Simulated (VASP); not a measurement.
# SiGe3 (P4/mmm) in VASP: a series of runs

Runs on SiGe3. Level: PBE. Tasks: single point, relaxation of cell and atoms.

Everything below comes from runs of VASP 6.6.1. Logs are shortened: lines on timing, memory, paths and dates and some standing lists are left out, and cuts for length are marked.

## Step 1: The cell of the first run

Symmetry: P4/mmm, No. 123, tetragonal system. Conventional cell: a = 2.956 Å, b = 2.956 Å, c = 8.361 Å, α = 90.00°, β = 90.00°, γ = 90.00°. Within 3.9 Å of Si (site symmetry 4/mmm) lie 4 Si at 2.96 Å and 8 Ge at 2.96 Å. Ge (site symmetry 4/mmm) has 12 Ge at 2.96 Å within 3.9 Å. Within 3.9 Å of Ge (site symmetry 4mm) lie 8 Ge at 2.96 Å and 4 Si at 2.96 Å.

## Step 2: Single point, PBE

Contents of INCAR:

```
SYSTEM = SiGe3
ALGO = Normal ; EDIFF = 1E-6
ENCUT = 520 ; GGA = PE
ISIF = 2 ; ISMEAR = 0
LASPH = .True. ; LCHARG = .False.
LREAL = .False. ; LWAVE = .False.
NBANDS = 31 ; NELM = 100
PREC = Accurate ; SIGMA = 0.1
```

Contents of KPOINTS:

```
k-points
0
Gamma
  6 6 2
  0 0 0
```

Contents of POSCAR:

```
SiGe3
1.0
    2.9559021900      0.0000000000      0.0000000000
    0.0000000000      2.9559021900      0.0000000000
    0.0000000000      0.0000000000      8.3605539500
Si Ge
1 3
Direct
    0.0000000000      0.0000000000      0.5000000000
    0.0000000000      0.0000000000      0.0000000000
    0.5000000000      0.5000000000      0.2500000000
    0.5000000000      0.5000000000      0.7500000000
```

Potentials or basis: VASP PAW PBE potentials, release 64 (Si, Ge_d).

The run is started by

```
$ cat potpaw_PBE.64/Si/POTCAR potpaw_PBE.64/Ge_d/POTCAR > POTCAR
$ mpirun -np 1 vasp_std > vasp.out
```

OUTCAR:

```text
SYSTEM = SiGe3
   EDIFF = 1E-6
   ENCUT = 520
   GGA = PE
   ISIF = 2
   ISMEAR = 0
   LASPH = .True.
   LREAL = .False.
   NELM = 100
   PREC = Accurate

 ion  position               nearest neighbor table
   1  0.000  0.000  0.500-   3 2.96   4 2.96   3 2.96   4 2.96   3 2.96   4 2.96   3 2.96   4 2.96

   2  0.000  0.000  0.000-
   3  0.500  0.500  0.250-   1 2.96   1 2.96   1 2.96   1 2.96
   4  0.500  0.500  0.750-   1 2.96   1 2.96   1 2.96   1 2.96

  LATTYP: Found a simple tetragonal cell.
 ALAT       =     2.9559021900
 C/A-ratio  =     2.8284271307

  Lattice vectors:

 A1 = (   2.9559021900,   0.0000000000,   0.0000000000)
 A2 = (   0.0000000000,   2.9559021900,   0.0000000000)
 A3 = (   0.0000000000,   0.0000000000,   8.3605539500)

Analysis of symmetry for initial positions (statically):
=====================================================================
 Subroutine PRICEL returns:
 Original cell was already a primitive cell.

 Routine SETGRP: Setting up the symmetry group for a
 simple tetragonal supercell.

 Subroutine GETGRP returns: Found 16 space group operations
 (whereof 16 operations were pure point group operations)
 out of a pool of 16 trial point group operations.

The static configuration has the point symmetry D_4h.

Analysis of symmetry for dynamics (positions and initial velocities):
=====================================================================
 Subroutine PRICEL returns:
 Original cell was already a primitive cell.

 Routine SETGRP: Setting up the symmetry group for a
 simple tetragonal supercell.

 Subroutine GETGRP returns: Found 16 space group operations
 (whereof 16 operations were pure point group operations)
 out of a pool of 16 trial point group operations.

The dynamic configuration has the point symmetry D_4h.

 Subroutine INISYM returns: Found 16 space group operations
 (whereof 16 operations are pure point group operations),
 and found     1 'primitive' translations

----------------------------------------------------------------------------------------

                                     Primitive cell

  volume of cell :      73.0492

  direct lattice vectors                    reciprocal lattice vectors
     2.955902190  0.000000000  0.000000000     0.338306187  0.000000000  0.000000000
     0.000000000  2.955902190  0.000000000     0.000000000  0.338306187  0.000000000
     0.000000000  0.000000000  8.360553950     0.000000000  0.000000000  0.119609299

  length of vectors
     2.955902190  2.955902190  8.360553950     0.338306187  0.338306187  0.119609299

  position of ions in fractional coordinates (direct lattice)
     0.000000000  0.000000000  0.500000000
     0.000000000  0.000000000  0.000000000
     0.500000000  0.500000000  0.250000000
     0.500000000  0.500000000  0.750000000

  ion indices of the primitive-cell ions
   primitive index   ion index
                 1           1
                 2           2
                 3           3
                 4           4

----------------------------------------------------------------------------------------

 KPOINTS: k-points

Automatic generation of k-mesh.
 Grid dimensions read from file:
 generate k-points for:    6    6    2

 Generating k-lattice:

  Cartesian coordinates                     Fractional coordinates (reciprocal lattice)
     0.056384365  0.000000000  0.000000000     0.166666667  0.000000000  0.000000000
     0.000000000  0.056384365  0.000000000     0.000000000  0.166666667  0.000000000
     0.000000000  0.000000000  0.059804650     0.000000000  0.000000000  0.500000000

  Length of vectors
     0.056384365  0.056384365  0.059804650

  Shift w.r.t. Gamma in fractional coordinates (k-lattice)
     0.000000000  0.000000000  0.000000000

 Subroutine IBZKPT returns following result:
 ===========================================

 Found     20 irreducible k-points:

 Following reciprocal coordinates:
            Coordinates               Weight
  0.000000  0.000000  0.000000      1.000000
  0.166667  0.000000  0.000000      4.000000
  0.333333  0.000000  0.000000      4.000000
  0.500000  0.000000  0.000000      2.000000
  0.166667  0.166667  0.000000      4.000000
  0.333333  0.166667  0.000000      8.000000
[... 12 lines left out ...]
  0.500000  0.333333  0.500000      4.000000
  0.500000  0.500000  0.500000      1.000000
   k-points           NKPTS =     20   k-points in BZ     NKDIM =     20   number of bands    NBANDS=     31
   number of dos      NEDOS =    301   number of ions     NIONS =      4
   total plane-waves  NPLWV =  36864
   dimension x,y,z NGX =    24 NGY =   24 NGZ =   64
   dimension x,y,z NGXF=    48 NGYF=   48 NGZF=  128
   ions per type =               1   3
   NGX,Y,Z   is equivalent  to a cutoff of  13.50, 13.50, 12.73 a.u.
   NGXF,Y,Z  is equivalent  to a cutoff of  27.00, 27.00, 25.45 a.u.
 SYSTEM =  SiGe3
   PREC   = accura    normal or accurate (medium, high low for compatibility)
   ISTART =      0    job   : 0-new  1-cont  2-samecut
   ICHARG =      2    charge: 1-file 2-atom 10-const
   ISPIN  =      1    spin polarized calculation?
   LNONCOLLINEAR =      F non collinear calculations
   LSORBIT =      F    spin-orbit coupling
   LASPH  =      T    aspherical Exc in radial PAW
   ENCUT  =  520.0 eV  38.22 Ry    6.18 a.u.   5.50  5.50 15.55*2*pi/ulx,y,z
   NELM   =    100;   NELMIN=  2; NELMDL= -5     # of ELM steps
   EDIFF  = 0.1E-05   stopping-criterion for ELM
   LREAL  =      F    real-space projection
   EDIFFG = 0.1E-04   stopping-criterion for IOM
   NSW    =      0    number of steps for IOM
   IBRION =     -1    ionic relax: 0-MD 1-quasi-New 2-CG
   NFREE  =      0    steps in history (QN), initial steepest desc. (CG)
   ISIF   =      2    stress and relaxation
   ISYM   =      2    0-nonsym 1-usesym 2-fastsym
   POTIM  = 0.5000    time-step for ionic-motion
   TEBEG  =    0.0;   TEEND  =   0.0 temperature during run
   PSTRESS=    0.0 pullay stress
   NELECT =      46.0000    total number of electrons
   NUPDOWN=      -1.0000    fix difference up-down
   EMIN   =  10.00;   EMAX   =-10.00  energy-range for DOS
   EFERMI =   0.00;   METHOD = LEGACY
   ISMEAR =     0;   SIGMA  =   0.10  broadening in eV -4-tet -1-fermi 0-gaus
   EFERMI_NEDOS =   21; number of points for ismear=-14 and -15
   IALGO  =     38    algorithm
   IMIX   =      4    mixing-type and parameters
     AMIX     =   0.40;   BMIX     =  1.00
     AMIX_MAG =   1.60;   BMIX_MAG =  1.00
  volume/ion in A,a.u.               =      18.26       123.24
  Fermi-wavevector in a.u.,A,eV,Ry     =   1.403209  2.651681 26.789813  1.968996
  Thomas-Fermi vector in A             =   2.525894
   LORBIT       =      0    0 simple, 1 ext, 2 COOP (PROOUT), +10 PAW based schemes
   GGA     = PE    functional components
   LHFCALC =     F    Hartree Fock is set to
   AEXX    =    0.0000 exact exchange contribution
   IVDW    =     0    specifies the selected vdW correction
   LEPSILON=     F    determine dielectric tensor
   LRPA    =     F    only Hartree local field effects (RPA)
 non-spin polarized calculation
 Gauss-broadening in eV      SIGMA  =   0.10
  energy-cutoff  :      520.00
  volume of cell :       73.05
 maximum number of plane-waves:      2007
 NGX is ok and might be reduce to    24
   NGX = 11   NGY = 11   NGZ = 31

 number of electron      46.0000055 magnetization

 Free energy of the ion-electron system (eV)
  ---------------------------------------------------
  ext. energy  EPLUGINS =         0.00000000
  ---------------------------------------------------
  free energy    TOTEN  =       -16.99742872 eV

  energy without entropy =      -16.98792758  energy(sigma->0) =      -16.99267815

 E-fermi :   7.1680     XC(G=0): -11.1647

 val. band max:        7.1613076069   @ k =   0.5000   0.0000   0.0000
 cond. band min:       7.1816394499   @ k =   0.1667   0.1667   0.5000
 fundamental gap:      0.0203318430
 Fermi energy:         7.1679911639

 k-point     1 :       0.0000    0.0000    0.0000
  band No.  band energies     occupation
      1     -17.6271      2.00000
      2     -17.5823      2.00000
      3     -17.5717      2.00000
      4     -17.5624      2.00000
      5     -17.5505      2.00000
      6     -17.5505      2.00000
[... 23 lines left out ...]
     30      13.4851      0.00000
     31      15.1218      0.00000

 k-point     2 :       0.1667    0.0000    0.0000
  band No.  band energies     occupation
      1     -17.6102      2.00000
      2     -17.5705      2.00000
      3     -17.5639      2.00000
      4     -17.5503      2.00000
      5     -17.5488      2.00000
      6     -17.5478      2.00000
[... 23 lines left out ...]
     30      13.9024      0.00000
     31      13.9905      0.00000

 k-point     3 :       0.3333    0.0000    0.0000
  band No.  band energies     occupation
      1     -17.5899      2.00000
      2     -17.5698      2.00000
      3     -17.5450      2.00000
      4     -17.5449      2.00000
      5     -17.5446      2.00000
      6     -17.5403      2.00000
[... 23 lines left out ...]
     30      13.5528      0.00000
     31      15.0470      0.00000

 k-point     4 :       0.5000    0.0000    0.0000
  band No.  band energies     occupation
      1     -17.5827      2.00000
      2     -17.5729      2.00000
      3     -17.5537      2.00000
      4     -17.5450      2.00000
      5     -17.5432      2.00000
      6     -17.5387      2.00000
[... 499 lines left out ...]
     30      10.8304      0.00000
     31      10.8565      0.00000

 k-point    19 :       0.5000    0.3333    0.5000
  band No.  band energies     occupation
      1     -17.5963      2.00000
      2     -17.5940      2.00000
      3     -17.5835      2.00000
      4     -17.5562      2.00000
      5     -17.5220      2.00000
      6     -17.5191      2.00000
[... 23 lines left out ...]
     30      10.4391      0.00000
     31      10.5480      0.00000

 k-point    20 :       0.5000    0.5000    0.5000
  band No.  band energies     occupation
      1     -17.6048      2.00000
      2     -17.6048      2.00000
      3     -17.5921      2.00000
      4     -17.5632      2.00000
      5     -17.5331      2.00000
      6     -17.5139      2.00000
[... 23 lines left out ...]
     30       8.0961      0.00000
     31       8.1126      0.00000

------------------------ aborting loop because EDIFF is reached ----------------------------------------

  FORCE on cell =-STRESS in cart. coord.  units (eV):
  Direction    XX          YY          ZZ          XY          YZ          ZX
  --------------------------------------------------------------------------------------
  -------------------------------------------------------------------------------------
  Total        0.3557138      0.3557138      1.0122001      0.0000000      0.0000000      0.0000000
  in kB        7.8018233      7.8018233     22.2004497      0.0000000      0.0000000      0.0000000
  external PRESSURE =      12.6013654 kB  Pullay stress =       0.0000000 kB

 VOLUME and BASIS-vectors are now :
 -----------------------------------------------------------------------------
  energy-cutoff  :      520.00
  volume of cell :       73.05
      direct lattice vectors                 reciprocal lattice vectors
     2.955902190  0.000000000  0.000000000     0.338306187  0.000000000  0.000000000
     0.000000000  2.955902190  0.000000000     0.000000000  0.338306187  0.000000000
     0.000000000  0.000000000  8.360553950     0.000000000  0.000000000  0.119609299

 POSITION                                       TOTAL-FORCE (eV/Angst)
 -----------------------------------------------------------------------------------
      0.00000      0.00000      4.18028         0.000000      0.000000      0.000000
      0.00000      0.00000      0.00000         0.000000      0.000000      0.000000
      1.47795      1.47795      2.09014        -0.000000     -0.000000      0.527854
      1.47795      1.47795      6.27042         0.000000     -0.000000     -0.527854
 -----------------------------------------------------------------------------------
    total drift:                                0.000000     -0.000000     -0.000000

  FREE ENERGIE OF THE ION-ELECTRON SYSTEM (eV)
  ---------------------------------------------------
  free  energy   TOTEN  =       -16.9974287184 eV

  energy  without entropy=      -16.9879275821  energy(sigma->0) =      -16.99267815
```

Run time: 16 s. Hardware: 1 thread of Intel Xeon 6975P-C (Granite Rapids), shared host; peak memory 0.19 GiB.

What came out:

| Property | Result |
| --- | --- |
| Free energy | -16.9974 eV |
| Pressure | 1.3 GPa |
| Largest force | 0.528 eV/Å |
| Band gap on the k mesh | zero (band 23 reaches 11.17 eV, above the bottom of band 24 at 5.02 eV) |

Forces on the atoms (eV/Å):
```
Si   0.000  0.000  0.000
Ge   0.000  0.000  0.000
Ge   0.000  0.000  0.528
Ge   0.000  0.000 -0.528
```

Caveat: the k points lie up to 0.38 Å⁻¹ apart.

## Step 3: Single point, PBE

This run uses another cell than the first one, of 18.69 Å³/atom, 1.024 times its volume.

Contents of INCAR:

```
ALGO = Normal
EDIFF = 1E-6
ENCUT = 520
GGA = PE
ISIF = 2
ISMEAR = 0
LASPH = T
LCHARG = F
LREAL = F
LWAVE = F
NBANDS = 31
NELM = 60
PREC = Accurate
SIGMA = 0.1
```

Contents of KPOINTS:

```
k-points
0
Gamma
  6 6 2
```

Contents of POSCAR:

```
SiGe3
1.0
    2.9537304351      0.0000000000      0.0000000000
    0.0000000000      2.9537304351      0.0000000000
    0.0000000000      0.0000000000      8.5704139108
Si Ge
1 3
Direct
    0.0000000000      0.0000000000      0.5000000000
    0.0000000000      0.0000000000      0.0000000000
    0.5000000000      0.5000000000      0.2790030588
    0.5000000000      0.5000000000      0.7209969412
```

Potentials or basis: VASP PAW PBE potentials, release 64 (Si, Ge_d).

The run is started by

```
$ cat potpaw_PBE.64/Si/POTCAR potpaw_PBE.64/Ge_d/POTCAR > POTCAR
$ mpirun -np 1 vasp_std > vasp.out
```

Wall time 14 s (1 thread of Intel Xeon 6975P-C (Granite Rapids), shared host); peak memory 0.19 GiB.

It converged, with:

```
Free energy            : -17.1556 eV
Pressure               : -0.2 GPa
Band gap on the k mesh : zero (band 23 reaches 10.37 eV, above the bottom of band 24 at 4.98 eV)
```

Stress tensor (GPa, compression positive):
```
-0.32  0.00  0.00
 0.00 -0.32  0.00
 0.00  0.00  0.01
```

Levels at points of the mesh, in eV from the Fermi level:
```csv
k point,band 21,band 22,band 23,band 24,band 25,band 26
"(0.00, 0.00, 0.00)",2.42,2.42,3.36,4.17,4.70,4.70
"(0.50, 0.00, 0.00)",-5.45,-1.06,-0.57,-0.15,-0.13,5.91
"(0.50, 0.50, 0.00)",-4.35,-2.33,-2.33,-2.03,-2.03,-0.47
"(0.00, 0.00, 0.50)",-0.34,2.54,2.54,3.86,3.86,5.37
"(0.50, 0.00, 0.50)",-3.99,-3.76,-2.95,2.70,3.33,3.99
"(0.50, 0.50, 0.50)",-4.43,-3.27,-3.27,-0.44,-0.44,0.23
```

Caveat: the k points lie up to 0.37 Å⁻¹ apart.

## Step 4: Relaxation of cell and atoms, PBE

Contents of INCAR:

```
PREC = Accurate
ENCUT = 600
EDIFF = 1E-6
ISMEAR = 0
SIGMA = 0.1
LREAL = False
LASPH = True
NELM = 60
ALGO = Normal
ISIF = 3
LWAVE = False
LCHARG = False
GGA = PE
IBRION = 2
NSW = 90
EDIFFG = -0.04
```

Contents of KPOINTS:

```
Automatic mesh
0
Gamma
  6 6 2
```

Contents of POSCAR:

```
SiGe3
1.0
    2.9559021900      0.0000000000      0.0000000000
    0.0000000000      2.9559021900      0.0000000000
    0.0000000000      0.0000000000      8.3605539500
Si Ge
1 3
Direct
    0.0000000000      0.0000000000      0.5000000000
    0.0000000000      0.0000000000      0.0000000000
    0.5000000000      0.5000000000      0.2500000000
    0.5000000000      0.5000000000      0.7500000000
```

The run is started by

```
$ cat potpaw_PBE.64/Si/POTCAR potpaw_PBE.64/Ge_d/POTCAR > POTCAR
$ mpirun -np 1 vasp_std > vasp.out
```

It took 2.5 min on 1 thread of Intel Xeon 6975P-C (Granite Rapids), shared host; peak memory 0.22 GiB.

Results (log left out):

```
Free energy                            : -17.1553 eV
Relaxed volume                         : 18.62 Å³/atom
Relaxed cell                           : a = 2.932 Å, b = 2.932 Å, c = 8.664 Å, α = 90.00°, β = 90.00°, γ = 90.00°
Space group after relaxing (to 0.05 Å) : P4/mmm (No. 123)
Energy gained by relaxing              : 39.4 meV/atom
Ionic steps                            : 13
Pressure after relaxing                : 0.1 GPa
Largest force after relaxing           : 0.017 eV/Å
```

Forces in eV/Å, atoms in the order of the input:
```
Si   0.000  0.000  0.000
Ge   0.000  0.000  0.000
Ge   0.000  0.000 -0.017
Ge   0.000  0.000  0.017
```

Stress tensor (GPa, compression positive):
```
 0.23  0.00  0.00
 0.00  0.23  0.00
 0.00  0.00 -0.14
```

Step by step:
```
step  energy change (eV)  largest force (eV/Å)  pressure (GPa)  volume (Å³)
   1              0.0000                0.5278            1.28        73.05
   2             -0.0341                0.4617           -0.17        74.61
   3             -0.0478                0.3159           -2.51        77.17
   4             -0.0493                0.3455           -2.03        76.56
   5             -0.0727                0.2971           -1.87        76.08
   6             -0.1302                0.1569           -0.82        74.64
   7             -0.1054                0.2667            2.72        71.74
   8             -0.1468                0.0940            0.26        73.61
   9             -0.1470                0.0763            0.33        73.47
  10             -0.1516                0.0641            0.22        73.75
  11             -0.1560                0.0768            0.09        74.60
  12             -0.1564                0.0402            0.06        74.41
  13             -0.1577                0.0172            0.11        74.50
```

Final structure:
```
CELL_PARAMETERS angstrom
2.93222 0.00000 0.00000
0.00000 2.93222 0.00000
0.00000 0.00000 8.66439
ATOMIC_POSITIONS crystal
Si 0.00000 0.00000 0.50000
Ge 0.00000 0.00000 0.00000
Ge 0.50000 0.50000 0.27980
Ge 0.50000 0.50000 0.72020
```

Levels at points of the mesh, in eV from the Fermi level:
```tsv
k point	band 19	band 20	band 21	band 22	band 23	band 24	band 25	band 26	band 27
(0.00, 0.00, 0.00)	-5.83	-4.56	2.57	2.57	3.13	3.99	4.81	4.81	5.14
(0.50, 0.00, 0.00)	-7.69	-5.76	-5.50	-1.27	-0.77	-0.26	-0.23	6.09	6.37
(0.50, 0.50, 0.00)	-4.59	-4.59	-4.30	-2.38	-2.38	-2.06	-2.06	-0.42	-0.36
(0.00, 0.00, 0.50)	-7.96	-1.40	-0.59	2.67	2.67	4.02	4.02	5.42	6.04
(0.50, 0.00, 0.50)	-8.29	-4.76	-4.10	-3.84	-3.02	2.47	3.10	3.79	4.47
(0.50, 0.50, 0.50)	-4.45	-4.45	-4.45	-3.27	-3.27	-0.55	-0.55	0.24	0.25
```

Caveat: the k points lie up to 0.36 Å⁻¹ apart in the final cell; the bands computed are all filled at some k points, so no gap is given.

(Part 1 of 2 ends here.)

The «fundamental gap» in VASP's log is the distance between the sampled levels on either side of the Fermi energy, which even a metal has on a finite mesh.

Checking the settings:

There is a warning in the output of one of the VASP runs behind these results (SiGe3, PBE, 6×6×2 mesh):

```
Your highest band is occupied at some k-points! Unless you are
performing a calculation for an insulator or semiconductor, without
unoccupied bands, you have included TOO FEW BANDS!! Please increase
the parameter NBANDS in file INCAR to ensure that the highest band
is unoccupied at all k-points. It is always recommended to include
a few unoccupied bands to accelerate the convergence of
molecular-dynamics runs (even for insulators or semiconductors),
since the presence of unoccupied bands improves wavefunction
prediction and helps to suppress 'band-crossings'.
```

With 27 bands the highest one wasn't always empty. A run without an empty band can't tell whether further states should be occupied, and if they should, its results are off.

So the calculation was run again with this line in the INCAR, all else as before:

```
NBANDS = 38
```

The warning no longer appears.

|  | first run | second run |
| --- | --- | --- |
| energy per atom, σ → 0 (eV) | -4.2869 | -4.2870 |
| relaxed volume per atom (Å³) | 18.62 | 18.74 |
| relaxed length of the first cell vector (Å) | 2.932 | 2.948 |
| relaxed length of the third cell vector (Å) | 8.664 | 8.622 |

The relaxed cell differs a little between the runs, which may also reflect where each relaxation stopped.

Both runs used VASP 6.6.1, the later one in a build with local bug fixes that don't change this comparison. The second took 206 s on one core of an Intel Xeon 6975P-C, on a shared host.
